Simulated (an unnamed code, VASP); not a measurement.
# SnGe in two plane-wave programs

Aim: how closely do two programs agree when they are given the same cell, functional and k mesh? The cell is taken from a series of runs on this material, whose earlier steps may have relaxed, scaled, displaced or heated it; both programs get it as it stands.

Program: the unnamed code. Level of theory: plane waves, with VASP 6.6.1 beside it; PBEsol. Results are calculated unless marked as measured.

**1. Starting point**

The cell holds 2 atoms: 1 Ge and 1 Sn. Its edges and angles: a = 4.257 Å, b = 4.257 Å, c = 25.300 Å, α = 90.0°, β = 90.0°, γ = 120.0°. Vacuum lies along c.

Structure file:

```
Ge Sn
1.0
     4.25655    0.00000    0.00000
    -2.12827    3.68628    0.00000
     0.00000    0.00000   25.30000
Ge Sn
1 1
Direct
  0.33333 0.66667 0.41042
  0.66667 0.33333 0.38010
```

**2. VASP: zone-centre phonons, PBEsol, pair 1**

Second derivatives magnify differences that forces hide, and they need a tight electronic threshold.

Lines of VASP's logs that name or quote its potential files are left out.

The input, INCAR:

```
SYSTEM = SnGe
PREC = Accurate
ENCUT = 500
EDIFF = 1E-08
NELM = 120
ISMEAR = 0
SIGMA = 0.01
LREAL = .FALSE.
ALGO = Normal
GGA = PS
NBANDS = 20
LORBIT = 11
LWAVE = .FALSE.
LCHARG = .FALSE.
ISIF = 2
LDIPOL = .TRUE.
IDIPOL = 3
DIPOL = 0.5 0.5 0.395
LVHAR = .TRUE.
IBRION = 8
LASPH = .TRUE.
GGA_COMPAT = .FALSE.
EFERMI = MIDGAP
NELMDL = -8
KPAR = 2
```

The input, POSCAR:

```
SnGe
1.0
    4.2565479371      0.0000000000      0.0000000000
   -2.1282739686      3.6862786460      0.0000000000
    0.0000000000      0.0000000000     25.3000000000
Ge Sn
1 1
Direct
    0.3333333333      0.6666666667      0.4104187493
    0.6666666667      0.3333333333      0.3800950847
```

The input, KPOINTS:

```
Automatic mesh
0
Gamma
9 9 1
0 0 0
```

The projector-augmented-wave data sets are Ge_d and Sn_d (PBE family, release 64).

Launch:

```sh
$ mpirun -np 2 vasp_std
```

Numbers of over 12 decimals in the logs are rounded to 6 here.

Output:

```text
[banner, memory and clock lines left out]
running    2 mpi-ranks, on    1 nodes
 distrk:  each k-point on    1 cores,    2 groups
 distr:  one band on    1 cores,    1 groups

 POSCAR found type information on POSCAR GeSn
 POSCAR found :  2 types and       2 ions
|                                                                             |
|               ----> ADVICE to this user running VASP <----                  |
|                                                                             |
|     You enforced a specific xc type in the INCAR file but a different       |
|     [... a line on the potential file left out ...]
|     I HOPE YOU KNOW WHAT YOU ARE DOING!                                     |
|                                                                             |

 LDA part: xc-table for (Slater+PW92), standard interpolation
 POSCAR, INCAR and KPOINTS ok, starting setup
 FFT: planning ... GRIDC
 FFT: planning ... GRID_SOFT
 FFT: planning ... GRID
 WAVECAR not read
 entering main loop
       N       E                     dE             d eps       ncg     rms          rms(c)
DAV:   1     0.166528491677E+03    0.16653E+03   -0.13194E+04   576   0.120E+03
DAV:   2     0.796435681959E+01   -0.15856E+03   -0.15584E+03   604   0.263E+02
DAV:   3    -0.776473147597E+01   -0.15729E+02   -0.15695E+02   664   0.109E+02
DAV:   4    -0.824945171587E+01   -0.48472E+00   -0.48414E+00   580   0.235E+01
DAV:   5    -0.827331739536E+01   -0.23866E-01   -0.23865E-01   656   0.443E+00
DAV:   6    -0.827426838024E+01   -0.95098E-03   -0.95098E-03   712   0.682E-01
DAV:   7    -0.827430403655E+01   -0.35656E-04   -0.35656E-04   676   0.114E-01
DAV:   8    -0.827430586141E+01   -0.18249E-05   -0.18249E-05   724   0.230E-02    0.317E+00
DAV:   9    -0.808620998362E+01    0.18810E+00   -0.31159E-01   592   0.435E+00    0.178E+00
DAV:  10    -0.801431185529E+01    0.71898E-01   -0.16420E-01   636   0.348E+00    0.336E-01
DAV:  11    -0.801163427319E+01    0.26776E-02   -0.26148E-02   584   0.164E+00    0.166E-01
DAV:  12    -0.801013637993E+01    0.14979E-02   -0.28400E-03   600   0.430E-01    0.684E-02
DAV:  13    -0.800949782462E+01    0.63856E-03   -0.58057E-04   640   0.161E-01    0.404E-02
DAV:  14    -0.800937930065E+01    0.11852E-03   -0.57628E-04   544   0.104E-01    0.235E-02
[...]
DAV:  21    -0.801069974363E+01   -0.33974E-04   -0.10929E-06   448   0.271E-03    0.455E-04
DAV:  22    -0.801071654899E+01   -0.16805E-04   -0.72427E-07   456   0.321E-03    0.182E-04
DAV:  23    -0.801071901187E+01   -0.24629E-05   -0.41354E-08   520   0.145E-03    0.107E-04
DAV:  24    -0.801072048393E+01   -0.14721E-05   -0.30748E-08   456   0.640E-04    0.319E-05
DAV:  25    -0.801072080383E+01   -0.31990E-06   -0.47574E-09   524   0.292E-04    0.178E-05
DAV:  26    -0.801072084950E+01   -0.45673E-07    0.40844E-10   456   0.149E-04    0.969E-06
DAV:  27    -0.801072087867E+01   -0.29169E-07    0.38792E-10   452   0.111E-04    0.386E-06
DAV:  28    -0.801072088368E+01   -0.50095E-08    0.71884E-10   448   0.592E-05
   1 F= -.80107209E+01 E0= -.80107209E+01  d E =-.917355E-57
 Linear response reoptimize wavefunctions to high precision
DAV:   1    -0.801072088569E+01   -0.20045E-08    0.73771E-10   408   0.465E-05
DAV:   2    -0.801072088568E+01    0.54570E-11    0.77164E-10   408   0.264E-05
 Linear response DOF=           4
 Linear response progress:
  Degree of freedom:   1/  4
       N       E                     dE             d eps       ncg     rms          rms(c)
RMM:   1    -0.188224505238E+00   -0.18822E+00    0.74650E+00  2252   0.427E+01
RMM:   2    -0.195977762713E+00   -0.77533E-02   -0.16303E-02  2993   0.102E+00    0.713E-02
RMM:   3    -0.196127862604E+00   -0.15010E-03   -0.21760E-03  3274   0.373E-01    0.415E-02
RMM:   4    -0.196166904003E+00   -0.39041E-04   -0.31672E-04  3375   0.148E-01    0.816E-03
RMM:   5    -0.196198834782E+00   -0.31931E-04   -0.50317E-05  3420   0.587E-02    0.401E-03
RMM:   6    -0.196231259299E+00   -0.32425E-04   -0.80866E-06  3380   0.219E-02    0.737E-04
RMM:   7    -0.196231488650E+00   -0.22935E-06   -0.23859E-06  3373   0.987E-03    0.546E-04
RMM:   8    -0.196233689238E+00   -0.22006E-05   -0.10413E-06  3453   0.442E-03    0.156E-04
RMM:   9    -0.196232595343E+00    0.10939E-05   -0.49995E-07  3471   0.225E-03    0.154E-04
RMM:  10    -0.196233966858E+00   -0.13715E-05   -0.55728E-07  3515   0.102E-03    0.380E-05
RMM:  11    -0.196234183672E+00   -0.21681E-06   -0.27855E-07  3640   0.519E-04    0.347E-05
RMM:  12    -0.196234441366E+00   -0.25769E-06   -0.14991E-07  3514   0.269E-04    0.913E-06
RMM:  13    -0.196234458559E+00   -0.17193E-07   -0.53071E-08  3584   0.158E-04    0.106E-05
RMM:  14    -0.196234515904E+00   -0.57345E-07   -0.12489E-07  3492   0.102E-04    0.561E-06
RMM:  15    -0.196234594438E+00   -0.78534E-07   -0.89581E-08  3455   0.750E-05    0.437E-06
RMM:  16    -0.196234557554E+00    0.36884E-07   -0.14806E-07  3503   0.535E-05    0.238E-06
RMM:  17    -0.196234567393E+00   -0.98392E-08   -0.13115E-07  3446   0.425E-05    0.157E-06
RMM:  18    -0.196234561507E+00    0.58863E-08   -0.74050E-08  3430   0.367E-05    0.252E-06
 first order change of Fermi-energy  -0.34398E-04
 force on displaced ion       1 direction 1 :  -9.599  -0.058  -0.000
 Linear response progress:
  Degree of freedom:   2/  4
       N       E                     dE             d eps       ncg     rms          rms(c)
RMM:   1    -0.197899482375E+00   -0.19790E+00    0.86432E+00   656   0.465E+01
RMM:   2    -0.206153358283E+00   -0.82539E-02   -0.16314E-02   930   0.103E+00    0.239E-01
RMM:   3    -0.198118010917E+00    0.80353E-02   -0.12484E-02   871   0.725E-01    0.567E-02
RMM:   4    -0.198007529899E+00    0.11048E-03   -0.12380E-03   882   0.371E-01    0.402E-02
RMM:   5    -0.198119354757E+00   -0.11182E-03   -0.45472E-04   973   0.179E-01    0.245E-02
RMM:   6    -0.198361798428E+00   -0.24244E-03   -0.77030E-05   927   0.734E-02    0.819E-03
RMM:   7    -0.198480774395E+00   -0.11898E-03   -0.20537E-05   945   0.306E-02    0.663E-03
RMM:   8    -0.198607933477E+00   -0.12716E-03   -0.18528E-05   969   0.164E-02    0.230E-03
RMM:   9    -0.198634275376E+00   -0.26342E-04   -0.69079E-06   952   0.747E-03    0.155E-03
RMM:  10    -0.198636903150E+00   -0.26278E-05   -0.86881E-06   871   0.721E-03    0.965E-04
RMM:  11    -0.198633971566E+00    0.29316E-05   -0.25774E-06   920   0.317E-03    0.434E-04
RMM:  12    -0.198629054072E+00    0.49175E-05   -0.13009E-06   883   0.262E-03    0.237E-04
RMM:  13    -0.198625477402E+00    0.35767E-05   -0.50482E-07   903   0.148E-03    0.113E-04
RMM:  14    -0.198623528709E+00    0.19487E-05   -0.25949E-08   921   0.763E-04    0.599E-05
RMM:  15    -0.198622751252E+00    0.77746E-06   -0.20281E-08   959   0.479E-04    0.297E-05
RMM:  16    -0.198622359937E+00    0.39131E-06   -0.23328E-09   963   0.301E-04    0.181E-05
RMM:  17    -0.198622564120E+00   -0.20418E-06   -0.64931E-09   938   0.165E-04    0.990E-06
RMM:  18    -0.198623046710E+00   -0.48259E-06   -0.26648E-09  1000   0.129E-04    0.994E-06
RMM:  19    -0.198623333787E+00   -0.28708E-06    0.43487E-10   960   0.807E-05    0.575E-06
RMM:  20    -0.198623737485E+00   -0.40370E-06   -0.14101E-09   977   0.773E-05    0.239E-06
RMM:  21    -0.198623838005E+00   -0.10052E-06   -0.10640E-09  1002   0.494E-05    0.139E-06
RMM:  22    -0.198623878710E+00   -0.40705E-07   -0.16196E-09  1005   0.378E-05    0.538E-07
RMM:  23    -0.198623889257E+00   -0.10547E-07   -0.12808E-09   958   0.321E-05    0.456E-07
RMM:  24    -0.198623894533E+00   -0.52756E-08   -0.88292E-10   981   0.302E-05    0.258E-07
 first order change of Fermi-energy  -0.53373E+00
 force on displaced ion       1 direction 3 :  -0.000  -0.000  -0.708
 Linear response progress:
  Degree of freedom:   3/  4
       N       E                     dE             d eps       ncg     rms          rms(c)
RMM:   1    -0.213831072272E+00   -0.21383E+00    0.44866E-01  1918   0.893E+00
RMM:   2    -0.219081944248E+00   -0.52509E-02   -0.24356E-02  2857   0.145E+00    0.111E-01
RMM:   3    -0.219531769731E+00   -0.44983E-03   -0.53670E-03  3352   0.679E-01    0.390E-02
RMM:   4    -0.219593851779E+00   -0.62082E-04   -0.11810E-03  3537   0.354E-01    0.257E-02
RMM:   5    -0.219619106712E+00   -0.25255E-04   -0.28516E-04  3208   0.162E-01    0.850E-03
RMM:   6    -0.219638597551E+00   -0.19491E-04   -0.78234E-05  3579   0.837E-02    0.389E-03
RMM:   7    -0.219647103943E+00   -0.85064E-05   -0.22314E-05  3492   0.441E-02    0.360E-03
RMM:   8    -0.219660712690E+00   -0.13609E-04   -0.63243E-06  3452   0.231E-02    0.960E-04
RMM:   9    -0.219661291814E+00   -0.57912E-06   -0.28422E-06  3525   0.114E-02    0.122E-03
RMM:  10    -0.219662319479E+00   -0.10277E-05   -0.42049E-07  3626   0.602E-03    0.118E-03
RMM:  11    -0.219664049418E+00   -0.17299E-05   -0.55369E-07  3505   0.312E-03    0.888E-04
RMM:  12    -0.219669617814E+00   -0.55684E-05   -0.46516E-07  3410   0.163E-03    0.553E-04
RMM:  13    -0.219668747136E+00    0.87068E-06   -0.32875E-07  3434   0.904E-04    0.335E-04
RMM:  14    -0.219668411851E+00    0.33528E-06   -0.22339E-07  3628   0.489E-04    0.235E-04
RMM:  15    -0.219668407747E+00    0.41044E-08   -0.14445E-07  3615   0.262E-04    0.222E-04
RMM:  16    -0.219668015011E+00    0.39274E-06   -0.96938E-08  3332   0.168E-04    0.126E-04
RMM:  17    -0.219667404241E+00    0.61077E-06   -0.84253E-08  3264   0.119E-04    0.342E-05
RMM:  18    -0.219667343960E+00    0.60281E-07   -0.69072E-08  3540   0.765E-05    0.529E-05
RMM:  19    -0.219667337705E+00    0.62543E-08   -0.46311E-08  3511   0.549E-05    0.604E-05
 first order change of Fermi-energy  -0.11019E-03
 force on displaced ion       2 direction 1 :  -9.669  -0.054   0.000
 Linear response progress:
  Degree of freedom:   4/  4
       N       E                     dE             d eps       ncg     rms          rms(c)
RMM:   1    -0.226348735643E+00   -0.22635E+00    0.95716E-01   567   0.112E+01
RMM:   2    -0.232769957814E+00   -0.64212E-02   -0.39537E-02   903   0.188E+00    0.238E-01
RMM:   3    -0.224817615758E+00    0.79523E-02   -0.13071E-02   851   0.913E-01    0.576E-02
RMM:   4    -0.224653626280E+00    0.16399E-03   -0.22048E-03   896   0.489E-01    0.444E-02
RMM:   5    -0.224875680083E+00   -0.22205E-03   -0.59119E-04   974   0.216E-01    0.210E-02
RMM:   6    -0.225156460844E+00   -0.28078E-03   -0.10006E-04   940   0.967E-02    0.108E-02
RMM:   7    -0.225329695890E+00   -0.17324E-03   -0.30511E-05  1009   0.464E-02    0.705E-03
RMM:   8    -0.225506602573E+00   -0.17691E-03   -0.24067E-05   888   0.269E-02    0.391E-03
RMM:   9    -0.225533204934E+00   -0.26602E-04   -0.14636E-05   931   0.141E-02    0.175E-03
RMM:  10    -0.225545331268E+00   -0.12126E-04   -0.19941E-06   895   0.799E-03    0.113E-03
RMM:  11    -0.225545241257E+00    0.90012E-07   -0.49677E-06   988   0.553E-03    0.554E-04
RMM:  12    -0.225537150158E+00    0.80911E-05   -0.11756E-06   872   0.296E-03    0.274E-04
RMM:  13    -0.225529556293E+00    0.75939E-05   -0.44341E-07   891   0.173E-03    0.152E-04
RMM:  14    -0.225527396776E+00    0.21595E-05   -0.20513E-07   979   0.933E-04    0.110E-04
RMM:  15    -0.225526083379E+00    0.13134E-05   -0.19119E-08   897   0.475E-04    0.398E-05
RMM:  16    -0.225525531918E+00    0.55146E-06   -0.71018E-09  1004   0.275E-04    0.298E-05
RMM:  17    -0.225525522586E+00    0.93313E-08   -0.30116E-09   939   0.144E-04    0.152E-05
 first order change of Fermi-energy   0.20898E+00
 force on displaced ion       2 direction 3 :   0.000  -0.000  -6.192
 Linear response finished
```

Parts of OUTCAR (step 2):

```text
ion  position               nearest neighbor table
   1  0.333  0.667  0.410-   2 2.57   2 2.57   2 2.57
   2  0.667  0.333  0.380-   1 2.57   1 2.57   1 2.57

  LATTYP: Found a hexagonal cell.
 ALAT       =     4.2565479371
 C/A-ratio  =     5.9437836420

 Subroutine GETGRP returns: Found  6 space group operations
 (whereof  6 operations were pure point group operations)

The static configuration has the point symmetry C_3v.

 Found     12 irreducible k-points:

   k-points           NKPTS =     12   k-points in BZ     NKDIM =     12   number of bands    NBANDS=     20

   dimension x,y,z NGX =    32 NGY =   32 NGZ =  192
   dimension x,y,z NGXF=    64 NGYF=   64 NGZF=  384

   ENCUT  =  500.0 eV  36.75 Ry    6.06 a.u.   7.76  7.76 46.13*2*pi/ulx,y,z

   NELECT =      28.0000    total number of electrons

 k-points in reciprocal lattice and weights: Automatic mesh
   0.00000000  0.00000000  0.00000000       0.012
   0.11111111 -0.00000000  0.00000000       0.074
   0.22222222 -0.00000000  0.00000000       0.074
   0.33333333  0.00000000  0.00000000       0.074
   0.44444444 -0.00000000  0.00000000       0.074
   0.11111111  0.11111111  0.00000000       0.074
   0.22222222  0.11111111  0.00000000       0.148
   0.33333333  0.11111111  0.00000000       0.148
   0.44444444  0.11111111  0.00000000       0.074
   0.22222222  0.22222222  0.00000000       0.074
   0.33333333  0.22222222  0.00000000       0.148
   0.33333333  0.33333333  0.00000000       0.025

 dipolmoment           0.000000      0.000000      0.025431 electrons x Angstroem

 average (electrostatic) potential at core
       1 -81.6673       2-109.6254

  Total        0.5313888      0.5313888     -0.0240874     -0.0000000      0.0000000     -0.0000000
  in kB        2.1446518      2.1446518     -0.0972150     -0.0000000      0.0000000     -0.0000000
  external PRESSURE =       1.3973629 kB  Pullay stress =       0.0000000 kB

  energy-cutoff  :      500.00
  volume of cell :      396.98
      direct lattice vectors                 reciprocal lattice vectors
     4.256547937  0.000000000  0.000000000     0.234932160  0.135638146  0.000000000
    -2.128273969  3.686278646  0.000000000     0.000000000  0.271276291  0.000000000
     0.000000000  0.000000000 25.300000000     0.000000000  0.000000000  0.039525692

 POSITION                                       TOTAL-FORCE (eV/Angst)
 -----------------------------------------------------------------------------------
     -0.00000      2.45752     10.38359        -0.000000      0.000000      0.000097
      2.12827      1.22876      9.61641         0.000000     -0.000000     -0.000097
 -----------------------------------------------------------------------------------
    total drift:                                0.000002     -0.000001      0.000126

 Eigenvectors and eigenvalues of the dynamical matrix
 ----------------------------------------------------

   1 f  =    7.226101 THz    45.402931 2PiTHz  241.036781 cm-1    29.884739 meV
             X         Y         Z           dx          dy          dz
     -0.000000  2.457519 10.383594     0.319417   -0.718839    0.000000
      2.128274  1.228760  9.616406    -0.250726    0.564252    0.000000

   2 f  =    7.226101 THz    45.402931 2PiTHz  241.036781 cm-1    29.884739 meV
             X         Y         Z           dx          dy          dz
     -0.000000  2.457519 10.383594    -0.718839   -0.319417   -0.000000
      2.128274  1.228760  9.616406     0.564252    0.250726    0.000000

   3 f  =    4.245361 THz    26.674392 2PiTHz  141.610011 cm-1    17.557396 meV
             X         Y         Z           dx          dy          dz
     -0.000000  2.457519 10.383594     0.000000    0.000000   -0.502186
      2.128274  1.228760  9.616406     0.000000    0.000000    0.864760

   4 f/i=    0.012820 THz     0.080548 2PiTHz    0.427619 cm-1     0.053018 meV
             X         Y         Z           dx          dy          dz
     -0.000000  2.457519 10.383594    -0.613235   -0.072019   -0.000000
      2.128274  1.228760  9.616406    -0.781242   -0.091749    0.000000

   5 f/i=    0.012820 THz     0.080548 2PiTHz    0.427619 cm-1     0.053018 meV
             X         Y         Z           dx          dy          dz
     -0.000000  2.457519 10.383594     0.072019   -0.613235    0.000000
      2.128274  1.228760  9.616406     0.091749   -0.781242    0.000000

   6 f/i=    1.700328 THz    10.683476 2PiTHz   56.716839 cm-1     7.031989 meV
             X         Y         Z           dx          dy          dz
     -0.000000  2.457519 10.383594     0.000000    0.000000   -0.864760
      2.128274  1.228760  9.616406     0.000000    0.000000   -0.502186

 ELASTIC MODULI CONTR FROM IONIC RELAXATION (kBar)
 Direction    XX          YY          ZZ          XY          YZ          ZX
 --------------------------------------------------------------------------------
 XX         -37.8066      6.5440    -18.9211      0.0000    -17.8445      0.0000
 YY           6.5440    -37.8066    -18.9211      0.0000     17.8445     -0.0000
 ZZ         -18.9211    -18.9211    -22.9031      0.0000     -0.0000     -0.0000
 XY           0.0000      0.0000      0.0000    -22.1753     -0.0000    -24.2585
 YZ         -17.8445     17.8445     -0.0000     -0.0000    -14.3594      0.0000
 ZX           0.0000     -0.0000     -0.0000    -24.2585      0.0000    -26.5373
 --------------------------------------------------------------------------------

 vacuum level on the upper side and lower side of the slab         1.483         1.189
```

The gap is read on the k-mesh alone, so it is an upper bound where the band edges lie off the mesh. Energies printed during the response cycles are not total energies of the cell. The PAW data sets were made with PBE, which is usual practice but a small mismatch for other functionals.

**Rerun: the dipole correction in a response run**

The input of VASP's phonon run in step 2 combines linear response (IBRION = 8) with the dipole correction (LDIPOL). VASP doesn't warn of that, but in this version the combination can spoil the modes that move atoms along the normal. The modes show it: a free slab can be moved in any direction at no cost, so three of them must be zero, yet only two lie within 10 cm⁻¹ of zero.

The rerun leaves the dipole correction out. Changes to INCAR:

```diff
-LDIPOL = .TRUE.
-IDIPOL = 3
-DIPOL = 0.5 0.5 0.395
-LVHAR = .TRUE.
```

The runs side by side:

| run | LDIPOL |
| --- | --- |
| first run | on |
| rerun | off |
| finite displacements | on |

The modes in cm⁻¹, with imaginary ones negative and each column sorted, so that a row need not be the same vibration throughout:

| no. | first run | rerun | finite displacements |
| --- | --- | --- | --- |
| 1 | -56.7 | -0.4 | -0.3 |
| 2 | -0.4 | -0.4 | -0.3 |
| 3 | -0.4 | -0.1 | -0.1 |
| 4 | 141.6 | 144.3 | 144.4 |
| 5 | 241.0 | 241.1 | 241.5 |
| 6 | 241.0 | 241.1 | 241.5 |

Finite displacements (IBRION = 6) are an independent check, and do work with the dipole correction. Row by row, the rerun and that check differ by at most 0.5 cm⁻¹. The first run was on 2 MPI ranks of Intel Xeon Platinum 8259CL at 2.50GHz (Skylake/Cascade Lake), shared host. The new runs used another build of VASP 6.6.1, on 8 MPI ranks of AMD EPYC (Zen 4) in a virtual machine, shared host.

Row by row, the first run and the rerun differ most at no. 1 (-56.7 against -0.4 cm⁻¹). These values supersede the first ones. Other numbers and conclusions above still rest on the first settings, and may be off too.

(Continued in part 2 of 2.)

[Lines on the potential files, build, host, timing and source positions are cut from VASP's logs without a mark.]

[Logs are printed without paths, hosts, clocks, repeated set-up lines and the standing remarks that a program may print on its own settings, such as how far it seeks lower states.]

[Hosts, paths, dates, database ids (printed as entryN), source tags and the programs' standing remarks are cut or masked in the printed files.]

[VASP runs that did not converge can be left out without a line of their own.]
